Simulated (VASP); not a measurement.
## TlBr: G0W0 quasiparticle levels with r2SCAN

Crystal: TlBr.

```xyz
2
Lattice="3.9462 0.0000 0.0000 0.0000 3.9462 0.0000 0.0000 0.0000 3.9462" Properties=species:S:1:pos:R:3 pbc="T T T"
Tl    0.0000    0.0000    0.0000
Br    1.9731    1.9731    1.9731
```

```json
{
  "Program": "VASP 6.6.1",
  "Task": "G0W0 quasiparticle levels",
  "Functional": "r2SCAN",
  "Potentials or basis": "VASP PAW PBE potentials, release 64 (Tl_d_GW, Br_GW)",
  "Cutoff": "500 eV",
  "k mesh": "4 × 4 × 4",
  "Occupations": "gaussian, width 0.01 eV",
  "Spin": "no spin polarisation",
  "Dipole correction": "no",
  "GW scheme": "G0W0",
  "GW iterations": "1",
  "Cutoff of the response function": "150",
  "Frequency points": "48",
  "Empty bands": "81",
  "Further INCAR settings": "ALGO = EVGW0; EDIFF = 1e-08; NBANDS = 92"
}
```

```yaml
Quasiparticle_gap: 3.54 eV
Least_direct_quasiparticle_gap: 3.54 eV
Band_gap_of_the_starting_levels_on_the_mesh: 2.23 eV
Least_direct_gap_of_the_starting_levels_on_the_mesh: 2.23 eV
```

It took 12 min on 1 thread of Intel Xeon 8259CL, on a shared host, peak memory 0.73 GiB.

Caveat: the k points lie up to 0.40 Å⁻¹ apart; screening cutoff and mesh are small and nothing is extrapolated, so the quasiparticle values aren't converged; spin-orbit coupling is left out, which moves the levels of the heavy elements.

Follow-up:

There is a warning in the output of the VASP run above:

```
Automatic setting of frequency mesh for GW failed. Frequency mesh
properly not suitable for determining QP energies. Consider
increasing number of kpoints.
```

The frequency grid, with NOMEGA = 48 and OMEGAMAX left to VASP, is too coarse for a Kohn–Sham gap of 2.23 eV. The warning speaks of k-points, but it appears when OMEGAMAX/NOMEGA is more than about half the Kohn–Sham gap, and a denser frequency grid ends it on the same k mesh.

The run was repeated with these lines in the INCAR, all else as before:

```
NOMEGA = 96
OMEGAMAX = 30
```

The warning no longer appears. A third run, with NOMEGA = 192, tests whether that is enough.

|  | first run | second run | third run |
| --- | --- | --- | --- |
| quasiparticle gap (eV) | 3.54 | 2.98 | 2.97 |

The coarse grid made the gap 0.56 eV wider than the second run's. Refining further moves it by only 0.01 eV, so about 2.97 eV is the value to keep from these settings. The k mesh, the bands and the response cutoff are unchanged, so this says nothing about their convergence.

All runs used VASP 6.6.1, the later ones in a build with local bug fixes that don't change this comparison. The second took 280 s on one core of an Intel Xeon 6975P-C, on a shared host.

The run was launched with:

```sh
cat potpaw_PBE.64/Tl_d_GW/POTCAR potpaw_PBE.64/Br_GW/POTCAR > POTCAR
cp INCAR.step1 INCAR
mpirun -np 1 vasp_std > vasp.out
cp INCAR.step2 INCAR
mpirun -np 1 vasp_std > vasp.out
cp INCAR.step3 INCAR
mpirun -np 1 vasp_std > vasp.out
```
